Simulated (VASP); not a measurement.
# NaF (Fm-3m) in VASP: a series of runs

Runs on NaF. Level: r2SCAN. Tasks: relaxation of cell and atoms.

Everything below comes from runs of VASP 6.6.1. Logs are shortened: lines on timing, memory, paths and dates and some standing lists are left out, and cuts for length are marked.

### Step 1. The cell of the first run

It takes space group Fm-3m (No. 225, cubic). Conventional cell: a = 4.640 Å, b = 4.640 Å, c = 4.640 Å, α = 90.00°, β = 90.00°, γ = 90.00°. Na (site symmetry m-3m) has 6 F at 2.32 Å within 3.1 Å. Within 3.1 Å of F (site symmetry m-3m) lie 6 Na at 2.32 Å.

### Step 2. Relaxation of cell and atoms, r2SCAN

POSCAR

```
NaF
1.0
    2.3200000000      2.3200000000      0.0000000000
   -2.3200000000      2.3200000000      0.0000000000
    0.0000000000      2.3200000000      2.3200000000
Na F
1 1
Direct
    0.0000000000      0.0000000000      0.0000000000
    0.5000000000      0.5000000000      0.0000000000
```

INCAR.step1

```
PREC = Accurate
ENCUT = 660
ISMEAR = -1
SIGMA = 0.05
LREAL = F
LASPH = T
NELM = 120
GGA = PE
ALGO = Normal
EDIFF = 1E-5
LWAVE = T
LCHARG = F
GGA_COMPAT = F
IBRION = 2
ISIF = 3
EDIFFG = -0.005
NELMIN = 4
NSW = 100
```

INCAR.step2

```
PREC = Accurate
ENCUT = 660
EDIFF = 1E-7
ISMEAR = -1
SIGMA = 0.05
LREAL = F
LASPH = T
NELM = 120
ALGO = Normal
ISIF = 3
LWAVE = F
LCHARG = F
METAGGA = R2SCAN
LMIXTAU = T
IBRION = 2
NSW = 100
EDIFFG = -0.002
ISTART = 1
GGA_COMPAT = F
NELMIN = 4
```

KPOINTS

```
Automatic mesh
0
Gamma
  12 12 12
```

Potentials or basis: VASP PAW PBE potentials, release 64 (Na_sv, F).

Launch:

```console
$ cat potpaw_PBE.64/Na_sv/POTCAR potpaw_PBE.64/F/POTCAR > POTCAR
$ cp INCAR.step1 INCAR
$ mpirun -np 1 vasp_std > vasp.out
$ cp INCAR.step2 INCAR
$ mpirun -np 1 vasp_std > vasp.out
```

OUTCAR:

```text
PREC = Accurate
   ENCUT = 660
   EDIFF = 1E-7
   ISMEAR = -1
   LREAL = F
   LASPH = T
   NELM = 120
   ISIF = 3
   METAGGA = R2SCAN
   IBRION = 2
   NSW = 100
   EDIFFG = -0.002
   ISTART = 1
   NELMIN = 4

 ion  position               nearest neighbor table
   1  0.000  0.000  0.000-
   2  0.500  0.500  0.000-

  LATTYP: Found a face centered cubic cell.
 ALAT       =     4.6400000000

  Lattice vectors:

 A1 = (   0.0000000000,   2.3200000000,   2.3200000000)
 A2 = (   2.3200000000,   0.0000000000,   2.3200000000)
 A3 = (   2.3200000000,   2.3200000000,   0.0000000000)

Analysis of symmetry for initial positions (statically):
=====================================================================
 Subroutine PRICEL returns:
 Original cell was already a primitive cell.

 Routine SETGRP: Setting up the symmetry group for a
 face centered cubic supercell.

 Subroutine GETGRP returns: Found 48 space group operations
 (whereof 48 operations were pure point group operations)
 out of a pool of 48 trial point group operations.

The static configuration has the point symmetry O_h .

Analysis of symmetry for dynamics (positions and initial velocities):
=====================================================================
 Subroutine PRICEL returns:
 Original cell was already a primitive cell.

 Routine SETGRP: Setting up the symmetry group for a
 face centered cubic supercell.

 Subroutine GETGRP returns: Found 48 space group operations
 (whereof 48 operations were pure point group operations)
 out of a pool of 48 trial point group operations.

The dynamic configuration has the point symmetry O_h .

 Subroutine INISYM returns: Found 48 space group operations
 (whereof 48 operations are pure point group operations),
 and found     1 'primitive' translations

----------------------------------------------------------------------------------------

                                     Primitive cell

  volume of cell :      24.9743

  direct lattice vectors                    reciprocal lattice vectors
     2.320000000  2.320000000  0.000000000     0.215517241  0.215517241 -0.215517241
    -2.320000000  2.320000000  0.000000000    -0.215517241  0.215517241 -0.215517241
     0.000000000  2.320000000  2.320000000     0.000000000  0.000000000  0.431034483

  length of vectors
     3.280975465  3.280975465  3.280975465     0.373286812  0.373286812  0.431034483

  position of ions in fractional coordinates (direct lattice)
     0.000000000  0.000000000  0.000000000
     0.500000000  0.500000000  0.000000000

  ion indices of the primitive-cell ions
   primitive index   ion index
                 1           1
                 2           2

----------------------------------------------------------------------------------------

 KPOINTS: Automatic mesh

Automatic generation of k-mesh.
 Grid dimensions read from file:
 generate k-points for:   12   12   12

 Generating k-lattice:

  Cartesian coordinates                     Fractional coordinates (reciprocal lattice)
     0.017959770  0.017959770 -0.017959770     0.083333333  0.000000000  0.000000000
    -0.017959770  0.017959770 -0.017959770     0.000000000  0.083333333  0.000000000
     0.000000000  0.000000000  0.035919540     0.000000000  0.000000000  0.083333333

  Length of vectors
     0.031107234  0.031107234  0.035919540

  Shift w.r.t. Gamma in fractional coordinates (k-lattice)
     0.000000000  0.000000000  0.000000000

 Subroutine IBZKPT returns following result:
 ===========================================

 Found     72 irreducible k-points:

 Following reciprocal coordinates:
            Coordinates               Weight
  0.000000  0.000000  0.000000      1.000000
  0.083333  0.000000  0.000000      8.000000
  0.166667  0.000000  0.000000      8.000000
  0.250000  0.000000  0.000000      8.000000
  0.333333  0.000000  0.000000      8.000000
  0.416667  0.000000  0.000000      8.000000
[... 16 lines left out ...]
  0.500000  0.166667  0.000000     24.000000
 -0.416667  0.166667  0.000000     24.000000
 [... further k-points ...]
   k-points           NKPTS =     72   k-points in BZ     NKDIM =     72   number of bands    NBANDS=     12
   number of dos      NEDOS =    301   number of ions     NIONS =      2
   total plane-waves  NPLWV =  21952
   dimension x,y,z NGX =    28 NGY =   28 NGZ =   28
   dimension x,y,z NGXF=    56 NGYF=   56 NGZF=   56
   ions per type =               1   1
   NGX,Y,Z   is equivalent  to a cutoff of  14.19, 14.19, 14.19 a.u.
   NGXF,Y,Z  is equivalent  to a cutoff of  28.38, 28.38, 28.38 a.u.
 SYSTEM =  unknown system
   PREC   = accura    normal or accurate (medium, high low for compatibility)
   ISTART =      1    job   : 0-new  1-cont  2-samecut
   ICHARG =      0    charge: 1-file 2-atom 10-const
   ISPIN  =      1    spin polarized calculation?
   LNONCOLLINEAR =      F non collinear calculations
   LSORBIT =      F    spin-orbit coupling
   LASPH  =      T    aspherical Exc in radial PAW
   ENCUT  =  660.0 eV  48.51 Ry    6.96 a.u.   6.87  6.87  6.87*2*pi/ulx,y,z
   NELM   =    120;   NELMIN=  4; NELMDL=  0     # of ELM steps
   EDIFF  = 0.1E-06   stopping-criterion for ELM
   LREAL  =      F    real-space projection
   EDIFFG = -.2E-02   stopping-criterion for IOM
   NSW    =    100    number of steps for IOM
   IBRION =      2    ionic relax: 0-MD 1-quasi-New 2-CG
   NFREE  =      1    steps in history (QN), initial steepest desc. (CG)
   ISIF   =      3    stress and relaxation
   ISYM   =      2    0-nonsym 1-usesym 2-fastsym
   POTIM  = 0.5000    time-step for ionic-motion
   TEBEG  =    0.0;   TEEND  =   0.0 temperature during run
   PSTRESS=    0.0 pullay stress
   NELECT =      16.0000    total number of electrons
   NUPDOWN=      -1.0000    fix difference up-down
   EMIN   =  10.00;   EMAX   =-10.00  energy-range for DOS
   EFERMI =   0.00;   METHOD = LEGACY
   ISMEAR =    -1;   SIGMA  =   0.05  broadening in eV -4-tet -1-fermi 0-gaus
   EFERMI_NEDOS =   21; number of points for ismear=-14 and -15
   IALGO  =     38    algorithm
   IMIX   =      4    mixing-type and parameters
     AMIX     =   0.40;   BMIX     =  1.00
     AMIX_MAG =   1.60;   BMIX_MAG =  1.00
  volume/ion in A,a.u.               =      12.49        84.27
  Fermi-wavevector in a.u.,A,eV,Ry     =   1.411292  2.666955 27.099333  1.991745
  Thomas-Fermi vector in A             =   2.533158
   LORBIT       =      0    0 simple, 1 ext, 2 COOP (PROOUT), +10 PAW based schemes
   METAGGA = R2SCAN    functional components
   LHFCALC =     F    Hartree Fock is set to
   AEXX    =    0.0000 exact exchange contribution
   IVDW    =     0    specifies the selected vdW correction
   LEPSILON=     F    determine dielectric tensor
   LRPA    =     F    only Hartree local field effects (RPA)
 conjugate gradient relaxation of ions
 non-spin polarized calculation
  energy-cutoff  :      660.00
  volume of cell :       24.97
 maximum number of plane-waves:       982
   NGX = 13   NGY = 13   NGZ = 13

--------------------------------------- Ionic step        1  -------------------------------------------

 number of electron      16.0000008 magnetization

 Free energy of the ion-electron system (eV)
  ---------------------------------------------------
  ext. energy  EPLUGINS =         0.00000000
  ---------------------------------------------------
  free energy    TOTEN  =       -12.56551097 eV

  energy without entropy =      -12.56551097  energy(sigma->0) =      -12.56551097

 E-fermi :  -1.2586     XC(G=0):  -9.5306

 val. band max:       -2.3490092113   @ k =   0.0000   0.0000   0.0000
 cond. band min:       4.7568874476   @ k =   0.0000   0.0000   0.0000
 fundamental gap:      7.1058966589
 Fermi energy:        -1.2586061263

 k-point     1 :       0.0000    0.0000    0.0000
  band No.  band energies     occupation
      1     -51.4516      2.00000
      2     -22.6324      2.00000
      3     -21.8246      2.00000
      4     -21.8246      2.00000
      5     -21.8246      2.00000
      6      -2.3490      2.00000
      7      -2.3490      2.00000
      8      -2.3490      2.00000
      9       4.7569      0.00000
     10      17.7003      0.00000
     11      17.7003      0.00000
     12      17.7003      0.00000

 k-point     2 :       0.0833    0.0000    0.0000
  band No.  band energies     occupation
      1     -51.4509      2.00000
      2     -22.6711      2.00000
      3     -21.8251      2.00000
      4     -21.8251      2.00000
      5     -21.7781      2.00000
      6      -2.4811      2.00000
      7      -2.3662      2.00000
      8      -2.3662      2.00000
      9       5.0060      0.00000
     10      16.6034      0.00000
     11      17.8150      0.00000
     12      17.8150      0.00000
[... 388 lines left out ...]
 POSITION                                       TOTAL-FORCE (eV/Angst)
 -----------------------------------------------------------------------------------
      2.26987      2.26987     -0.00000        -0.000000      0.000000      0.000000
      0.00000      2.26987     -0.00000         0.000000     -0.000000      0.000000
 -----------------------------------------------------------------------------------
    total drift:                               -0.000000     -0.000000     -0.000000

  FREE ENERGIE OF THE ION-ELECTRON SYSTEM (eV)
  ---------------------------------------------------
  free  energy   TOTEN  =       -12.5957102490 eV

  energy  without entropy=      -12.5957102490  energy(sigma->0) =      -12.59571025

--------------------------------------- Ionic step        3  -------------------------------------------

 number of electron      16.0000010 magnetization

 Free energy of the ion-electron system (eV)
  ---------------------------------------------------
  ext. energy  EPLUGINS =         0.00000000
  ---------------------------------------------------
  free energy    TOTEN  =       -12.59575607 eV

  energy without entropy =      -12.59575607  energy(sigma->0) =      -12.59575607

 E-fermi :  -0.8723     XC(G=0):  -9.8909

 val. band max:       -2.0246161213   @ k =   0.0000   0.0000   0.0000
 cond. band min:       5.4806449293   @ k =   0.0000   0.0000   0.0000
 fundamental gap:      7.5052610506
 Fermi energy:        -0.8723164361

 k-point     1 :       0.0000    0.0000    0.0000
  band No.  band energies     occupation
      1     -50.9327      2.00000
      2     -22.4224      2.00000
      3     -21.3030      2.00000
      4     -21.3030      2.00000
      5     -21.3030      2.00000
      6      -2.0246      2.00000
      7      -2.0246      2.00000
      8      -2.0246      2.00000
      9       5.4806      0.00000
     10      18.5360      0.00000
     11      18.5360      0.00000
     12      18.5360      0.00000

 k-point     2 :       0.0833    0.0000    0.0000
  band No.  band energies     occupation
      1     -50.9316      2.00000
      2     -22.4580      2.00000
      3     -21.3038      2.00000
      4     -21.3038      2.00000
      5     -21.2577      2.00000
      6      -2.1693      2.00000
      7      -2.0444      2.00000
      8      -2.0444      2.00000
      9       5.7424      0.00000
     10      17.4218      0.00000
     11      18.6640      0.00000
     12      18.6640      0.00000
[... 352 lines left out ...]
 POSITION                                       TOTAL-FORCE (eV/Angst)
 -----------------------------------------------------------------------------------
     -0.00000      0.00000     -0.00000         0.000000      0.000000      0.000000
      0.00000      4.53576      2.26788        -0.000000     -0.000000      0.000000
 -----------------------------------------------------------------------------------
    total drift:                               -0.000000     -0.000000      0.000000

  FREE ENERGIE OF THE ION-ELECTRON SYSTEM (eV)
  ---------------------------------------------------
  free  energy   TOTEN  =       -12.5957560733 eV

  energy  without entropy=      -12.5957560733  energy(sigma->0) =      -12.59575607

 reached required accuracy - stopping structural energy minimisation
```

Run time: 7.1 min. Hardware: 1 thread of Intel Xeon Platinum 8259CL at 2.50GHz (Skylake/Cascade Lake), shared host; peak memory 0.17 GiB.

No test shows these settings to be converged.

What came out:

| Quantity | Value |
| --- | --- |
| Free energy | -12.5958 eV |
| Relaxed volume | 11.66 Å³/atom |
| Relaxed cell | a = 3.207 Å, b = 3.207 Å, c = 3.207 Å, α = 60.00°, β = 60.00°, γ = 90.00° |
| Space group after relaxing (to 0.1 Å) | Fm-3m (No. 225) |
| Energy gained by relaxing | 15.1 meV/atom |
| Ionic steps | 3 |
| Band gap on the k mesh | 7.51 eV |

Caveat: the cutoff is under 1.25 times the usual one of these potentials, so pressure, stress and relaxed cells hold a basis-set (Pulay) error; the PAW data sets were made with another functional, which shifts forces and pressure a little.

### Step 3. Relaxation of cell and atoms, r2SCAN

POSCAR is that of step 2.

INCAR.step1: that of step 2 with these lines changed.

```diff
@@ -1,3 +1,3 @@
 PREC = Accurate
-ENCUT = 660
+ENCUT = 970
 ISMEAR = -1
```

INCAR.step2: that of step 2 with these lines changed.

```diff
@@ -1,3 +1,3 @@
 PREC = Accurate
-ENCUT = 660
+ENCUT = 970
 EDIFF = 1E-7
```

KPOINTS is that of step 2.

Potentials or basis: VASP PAW PBE potentials, release 64 (Na_sv, F).

Launch:

```console
$ cat potpaw_PBE.64/Na_sv/POTCAR potpaw_PBE.64/F/POTCAR > POTCAR
$ cp INCAR.step1 INCAR
$ mpirun -np 1 vasp_std > vasp.out
$ cp INCAR.step2 INCAR
$ mpirun -np 1 vasp_std > vasp.out
```

Wall time 6.1 min (1 thread of Intel Xeon 6975P-C (Granite Rapids), shared host); peak memory 0.24 GiB.

Results (log left out):

| Item | Value |
| --- | --- |
| Free energy | -12.5772 eV |
| Relaxed volume | 12.00 Å³/atom |
| Relaxed cell | a = 3.237 Å, b = 3.237 Å, c = 3.237 Å, α = 60.00°, β = 60.00°, γ = 90.00° |
| Space group after relaxing (to 0.1 Å) | Fm-3m (No. 225) |
| Energy gained by relaxing | 3.3 meV/atom |
| Ionic steps | 4 |
| Pressure after relaxing | 0.0 GPa |
| Band gap on the k mesh | 7.34 eV |

The path:
```
step  energy change (eV)  largest force (eV/Å)  pressure (GPa)  volume (Å³)
   1              0.0000                0.0000           -2.07        24.97
   2             -0.0054                0.0000           -0.91        24.40
   3             -0.0066                0.0000           -0.04        24.01
   4             -0.0066                0.0000            0.00        23.99
```

Final structure:
```
CELL_PARAMETERS angstrom
2.28915 2.28915 0.00000
-2.28915 2.28915 0.00000
0.00000 2.28915 2.28915
ATOMIC_POSITIONS crystal
Na 0.00000 0.00000 0.00000
F 0.50000 0.50000 0.00000
```

Levels at points of the mesh, in eV from the valence-band top:
| k point | band 5 | band 6 | band 7 | band 8 | band 9 | band 10 | band 11 | band 12 |
| --- | --- | --- | --- | --- | --- | --- | --- | --- |
| (0.00, 0.00, 0.00) | -19.36 | 0.00 | 0.00 | 0.00 | 7.34 | 20.35 | 20.35 | 20.35 |
| (0.50, 0.00, 0.00) | -18.84 | -1.63 | -0.27 | -0.27 | 11.85 | 13.77 | 21.78 | 21.78 |
| (0.50, 0.50, 0.00) | -19.42 | -1.32 | -0.42 | -0.42 | 14.24 | 14.37 | 15.20 | 21.56 |

Caveat: the PAW data sets were made with another functional, which shifts forces and pressure a little. A k mesh can miss the band edges.

A second look at the settings:

A setting needs another look in one of the VASP runs behind these results (NaF, r2SCAN, 12×12×12 mesh, Na_sv). ENCUT = 660 eV leaves little margin over the default cutoff (ENMAX) of the Na_sv potential. An incomplete basis shows most in the stress, where it acts as a false pressure (Pulay stress), and so also in a relaxed cell. The usual choice for stresses is about 1.3 times the largest ENMAX.

The run was repeated with this line in the INCAR, all else as before:

```
ENCUT = 840
```

|  | first run | second run |
| --- | --- | --- |
| relaxed volume per atom (Å³) | 11.66 | 12.06 |
| relaxed length of the first cell vector (Å) | 3.207 | 3.243 |
| gap on the k mesh (eV) | 7.51 | 7.31 |

With the change the relaxed volume per atom grows by 0.40 Å³ (3.4 %) and the gap falls by 0.20 eV. As far as this setting goes, the second run's values are the better ones. The other settings and the input cell are as before, and weren't tested.

Both runs used VASP 6.6.1, the later one in a build with local bug fixes that don't change this comparison. The second took 247 s on one core of an Intel Xeon 6975P-C, on a shared host.
